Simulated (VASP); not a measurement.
# GW on BiTeI: a test of the settings, part 3 of 3

Aim: test the GW correction to the gap of BiTeI. The starting structure is a cell with measured lattice constants from the literature and the atomic positions of a computed structure of the Materials Project. Cell and atoms stay as given.

VASP 6.6.1.

Results so far: G0W0 (response cutoff 100 eV, 3×3×2 mesh) 2.73 eV; G0W0 (response cutoff 160 eV, 3×3×2 mesh) 2.74 eV; G0W0 (response cutoff 240 eV, 3×3×2 mesh) 2.74 eV; GW0 with iterated eigenvalues (response cutoff 160 eV, 3×3×2 mesh) 2.86 eV; G0W0 (response cutoff 100 eV, 4×4×2 mesh) 2.63 eV.

## Step 7: G0W0 (response cutoff 100 eV, 3×3×2 mesh, 9 empty bands)

Level of this step: G0W0 on LDA; plane waves and PAW (Bi_d_GW, I_GW, Te_GW) (VASP).

It reads the orbitals and their derivatives (WAVECAR and WAVEDER) of a run with the empty bands, which follows a ground-state run; neither is shown.

INCAR reads:

```
SYSTEM = BiTeI
PREC = Accurate
ENCUT = 300
ISMEAR = 0
SIGMA = 0.01
LREAL = .FALSE.
GGA = CA
NBANDS = 24
ALGO = EVGW0
NELMGW = 1
ENCUTGW = 100
NOMEGA = 40
PRECFOCK = Fast
NBANDSGW = 24
LWAVE = .FALSE.
LCHARG = .FALSE.
```

POSCAR reads:

```
BiTeI
1.0
    4.3391000738      0.0000000000      0.0000000000
   -2.1695500369      3.7577708935      0.0000000000
    0.0000000000      0.0000000000      6.8540000000
Bi I Te
1 1 1
Direct
    0.0000000000      0.0000000000      0.9213350900
    0.3333333333      0.6666666667      0.2110858600
    0.6666666667      0.3333333333      0.6868790400
```

KPOINTS reads:

```
Automatic mesh
0
Gamma
3 3 2
0 0 0
```

The projector-augmented-wave data sets are Bi_d_GW, I_GW and Te_GW (LDA family, release 64).

The run is started by

```bash
$ mpirun -np 4 vasp_std
```

Log:

```text
[banner, memory and clock lines left out]
running    4 mpi-ranks, on    1 nodes
[...]
[... a notice as in an earlier step ...]

 LDA part: xc-table for (Slater(with rela. corr.)+CA(PZ))
 , standard interpolation
 found WAVECAR, reading the header
 POSCAR, INCAR and KPOINTS ok, starting setup
[...]
reading WAVECAR
 the WAVECAR file was read successfully
 initial charge from wavefunction
 available memory per node:     64.48 GB, setting MAXMEM to     66023

 The Fermi energy was updated, please check that it is located mid-gap
 values below the HOMO (VB) or above the LUMO (CB) will cause erroneous energies
 E-fermi :   3.7023

 calculate exact exchange contribution
 the WAVEDER file was read successfully
 [... a notice as in an earlier step ...]

energies w=
    0.000    0.000    2.465    0.000    4.918    0.000    7.348    0.000
    9.745    0.000   12.104    0.000   14.418    0.000   16.686    0.000
   18.908    0.000   21.087    0.000   23.226    0.000   25.331    0.000
[...]
total number of BLAS operations          6.51 Gflops
NQ=   2    0.3333    0.0000    0.0000,
|.........|.........|.........|.........|.........|.........|.........|.........
 performed         36000 updates of chi_q(r,r)
 total number of BLAS operations         19.72 Gflops
NQ=   3    0.3333    0.3333    0.0000,
|.........|.........|.........|.........|.........|.........|.........|.........
 performed         52000 updates of chi_q(r,r)
 total number of BLAS operations         28.05 Gflops
NQ=   4    0.0000    0.0000    0.5000,
|.........|.........|.........|.........|.........|.........|.........|.........
 performed         63000 updates of chi_q(r,r)
 total number of BLAS operations         34.61 Gflops
NQ=   5    0.3333    0.0000    0.5000,
|.........|.........|.........|.........|.........|.........|.........|.........
 performed         88000 updates of chi_q(r,r)
 total number of BLAS operations         48.03 Gflops
NQ=   6    0.3333    0.3333    0.5000,
|.........|.........|.........|.........|.........|.........|.........|.........
 performed        104000 updates of chi_q(r,r)
 total number of BLAS operations         55.58 Gflops
 resolving degeneracies of screened two electron integrals

 calculate QP shifts <psi_nk| G(iteration)W_0 |psi_nk>: iteration 1
 entering main loop
```

Elapsed: 7.8 s, on 4 MPI ranks of AMD EPYC 9R45, shared host; peak memory 0.66 GiB.

From OUTCAR (step 7):

```text
 QP shifts <psi_nk| G(iteration)W_0 |psi_nk>: iteration 1
 for sc-GW calculations column KS-energies equals QP-energies in previous step
 and V_xc(KS)=  KS-energies - (<T + V_ion + V_H > + <T+V_H+V_ion>^1  + <V_x>^1)
 k-point   1 :       0.0000    0.0000    0.0000
  band No.  KS-energies  QP-energies   sigma(KS)   V_xc(KS)     V^pw_x(r,r')   Z            occupation Imag(sigma)
    ...
     12       1.7414       1.6132     -11.6677     -11.5209     -13.9137       0.8742       2.0000       0.8267
     13       2.3460       2.3918     -11.1710     -11.2235     -13.2052       0.8707       2.0000       0.7253
     14       2.3460       2.3918     -11.1710     -11.2235     -13.2052       0.8707       2.0000       0.7253
     15       2.6145       2.9071     -10.6262     -10.9624     -12.4695       0.8705       2.0000       0.6622
     16       4.5875       6.7886      -8.0231     -10.5266      -6.6859       0.8792       0.0000      -0.4926
     17       5.3892       7.7922      -8.4093     -11.1317      -7.2616       0.8827       0.0000      -0.4828
     18       5.3892       7.7922      -8.4093     -11.1317      -7.2616       0.8827       0.0000      -0.4828
     19       9.1375      11.8512      -5.3311      -8.3311      -3.5239       0.9045       0.0000      -0.6871
    ...

[... 1 part as in an earlier step ...]

[... 2 further parts left out ...]
[key lines of the parts left out:]
E-fermi :   3.7023
```

G0W0 (response cutoff 100 eV, 3×3×2 mesh, 9 empty bands): the quasiparticle gap on this mesh is 2.877 eV, +1.698 eV from the LDA gap on the same points, with 24 bands.

## Step 8: The runs compared

```
                                                               run  LDA gap on the mesh (eV)  GW gap (eV)  correction (eV)  bands
                         G0W0 (response cutoff 100 eV, 3×3×2 mesh)                      1.18        2.733            1.553    256
                         G0W0 (response cutoff 160 eV, 3×3×2 mesh)                      1.18        2.738            1.558    516
                         G0W0 (response cutoff 240 eV, 3×3×2 mesh)                      1.18        2.737            1.558    944
GW0 with iterated eigenvalues (response cutoff 160 eV, 3×3×2 mesh)                      1.18        2.858            1.678    516
                         G0W0 (response cutoff 100 eV, 4×4×2 mesh)                     1.196        2.635            1.439    256
          G0W0 (response cutoff 100 eV, 3×3×2 mesh, 9 empty bands)                      1.18        2.877            1.698     24
```

## Step 9: Summary of results

| Quantity | Value |
| --- | --- |
| gap, G0W0 (response cutoff 100 eV, 3×3×2 mesh) | 2.733 eV |
| gap, G0W0 (response cutoff 160 eV, 3×3×2 mesh) | 2.738 eV |
| gap, G0W0 (response cutoff 240 eV, 3×3×2 mesh) | 2.737 eV |
| gap, GW0 with iterated eigenvalues (response cutoff 160 eV, 3×3×2 mesh) | 2.858 eV |
| gap, G0W0 (response cutoff 100 eV, 4×4×2 mesh) | 2.635 eV |
| gap, G0W0 (response cutoff 100 eV, 3×3×2 mesh, 9 empty bands) | 2.877 eV |

**Reading.** The correction to the LDA gap of BiTeI is +1.553 eV at a response cutoff of 100 eV, +1.558 eV at a response cutoff of 160 eV, +1.558 eV at a response cutoff of 240 eV. The number of bands rises with the cutoff. On a 4×4×2 mesh in place of 3×3×2 the correction is +1.439 eV against +1.553 eV. The gap is read at the same k-points on both, so the correction itself hangs on the mesh. Iterating the eigenvalues in G raises the gap by +0.120 eV. With 9 empty bands alone, a slip made on purpose, the correction is +1.698 eV against +1.553 eV. Errors of the two band edges can cancel in a gap, so a value close to the better runs would prove nothing. VASP warns in its log that the frequency grid doesn't suit these quasiparticle energies and asks for more k-points, so these gaps are no firm results. Spin-orbit coupling is left out, which with elements this heavy can change the gap by tenths of an eV or more. The LDA gap along the bands, from another run on this structure, is 1.098 eV. On the 3×3×2 mesh it is 1.180 eV, so this mesh misses the band edges. On the 4×4×2 mesh it is 1.196 eV, so this mesh misses the band edges. Further runs on this material are not shown.

## Correction: the frequency grid was too coarse

The main run discussed here is shown in an earlier part, not in this one.

Before these numbers are used, one warning in the log of the run of evGW0 on LDA for BiTeI with 516 bands and a gap of 2.858 eV needs an answer:

```text
 -----------------------------------------------------------------------------
|                                                                             |
|           W    W    AA    RRRRR   N    N  II  N    N   GGGG   !!!           |
|           W    W   A  A   R    R  NN   N  II  NN   N  G    G  !!!           |
|           W    W  A    A  R    R  N N  N  II  N N  N  G       !!!           |
|           W WW W  AAAAAA  RRRRR   N  N N  II  N  N N  G  GGG   !            |
|           WW  WW  A    A  R   R   N   NN  II  N   NN  G    G                |
|           W    W  A    A  R    R  N    N  II  N    N   GGGG   !!!           |
|                                                                             |
|     Automatic setting of frequency mesh for GW failed. Frequency mesh       |
|     properly not suitable for determining QP energies. Consider             |
|     increasing number of kpoints.                                           |
|                                                                             |
 -----------------------------------------------------------------------------
```

With NOMEGA = 40 and the range left to VASP, the grid reaches 332 eV, and near 10 eV its points lie 2.55 eV apart. Its first step, 2.63 eV, is too large beside a starting gap of 1.18 eV. The warning suggests more k points, but the grid itself can be refined on the same mesh. Unless CSHIFT is set, fewer frequencies also mean a wider broadening of the response, and a wide broadening shifts the quasiparticle levels.

The rerun takes more frequencies, sets the end of the grid's dense part (OMEGAMAX), and fixes CSHIFT so that grid and broadening can be tested one at a time. After a fresh ground state and empty bands, the GW step runs with these changes:

```diff
-NOMEGA = 40
+NOMEGA = 384
+MAXMEM = 1400
+OMEGAMAX = 30
+CSHIFT = 0.2
```

MAXMEM only caps each rank's memory. Started by `mpirun -np 12 vasp_std`, it gives these band edges in OUTCAR:

```text
 k-point   4 :       0.0000    0.0000    0.5000
  band No. old QP-enery  QP-energies   sigma(KS)   T+V_ion+V_H  V^pw_x(r,r')   Z            occupation Imag(sigma)
    ...
     15       2.7499       2.7469     -11.4492      14.1951     -12.1086       0.7476       2.0000       0.0259
     16       4.5553       4.5542     -10.3804      14.9343      -6.7891       0.7612       0.0000      -0.0499
```

All runs of the test:

| run | NOMEGA | OMEGAMAX (eV) | CSHIFT (eV) | spacing near 10 eV (eV) | grid warning | gap (eV) | wall time |
| --- | --- | --- | --- | --- | --- | --- | --- |
| first run | 40 | default | default | 2.55 | yes | 2.858 | 6.2 min |
| the same again | 40 | default | default | 2.55 | yes | 2.858 | 6 min |
| test | 192 | 30 | 0.4 | 0.30 | no | 1.822 | 12 min |
| test | 192 | 30 | 0.2 | 0.30 | no | 1.799 | 13 min |
| rerun | 384 | 30 | 0.2 | 0.15 | no | 1.807 | 19 min |

Doubling the grid from 192 to 384 points moves the gap by 8 meV, and the warning is gone. Halving the broadening from 0.4 to 0.2 eV moves it by 23 meV. So the frequency integration is now good to about 0.03 eV. The first run was on 4 MPI ranks of AMD EPYC 9R45 (Zen 5), shared host. The new runs used another build of VASP 6.6.1, on 12 MPI ranks of AMD EPYC (Zen 4) in a virtual machine, shared host.

Each of these GW runs was repeated in this way:

| run | first gap (eV) | rerun (eV) | change (eV) | NOMEGA | last doubling (eV) | wall time, on various hosts |
| --- | --- | --- | --- | --- | --- | --- |
| G0W0 on LDA, 24 bands, ENCUTGW 100 eV, 3×3×2 mesh (step 7) | 2.877 | 1.744 | -1.134 | 40 → 384 | +0.004 | 7.8 s (4 ranks) → 65 s (4 ranks) |
| G0W0 on LDA, 256 bands, ENCUTGW 100 eV, 3×3×2 mesh | 2.733 | 1.705 | -1.028 | 40 → 384 | -0.001 | 32 s (4 ranks) → 70 s (8 ranks) |
| G0W0 on LDA, 516 bands, ENCUTGW 160 eV, 3×3×2 mesh | 2.738 | 1.716 | -1.022 | 40 → 384 | +0.003 | 97 s (4 ranks) → 3.9 min (12 ranks) |
| evGW0 on LDA, 516 bands, ENCUTGW 160 eV, 3×3×2 mesh | 2.858 | 1.807 | -1.051 | 40 → 384 | +0.008 | 6.2 min (4 ranks) → 19 min (12 ranks) |
| G0W0 on LDA, 944 bands, ENCUTGW 240 eV, 3×3×2 mesh | 2.737 | 1.709 | -1.029 | 40 → 768 | +0.001 | 6.3 min (4 ranks) → 22 min (16 ranks) |
| G0W0 on LDA, 256 bands, ENCUTGW 100 eV, 4×4×2 mesh | 2.635 | 1.706 | -0.929 | 40 → 384 | +0.001 | 72 s (4 ranks) → 9.2 min (8 ranks) |

The coarse grids put every gap too high, by 0.93 to 1.13 eV. The reruns' values replace them. The error isn't the same in every run: differences between these gaps change by up to 0.20 eV, so comparisons between the runs should be read from the reruns too. Any other number above that rests on the quasiparticle levels is still that of the coarse grid. Convergence in the bands, the response cutoff and the k mesh is a separate matter, which this test doesn't settle.

[Lines on the potential files, build, host, timing and source positions are cut from VASP's logs without a mark.]

[Logs are printed without paths, hosts, clocks, repeated set-up lines and the standing remarks that a program may print on its own settings, such as how far it seeks lower states.]

[Hosts, paths, dates, database ids (printed as entryN), source tags and the programs' standing remarks are cut or masked in the printed files.]
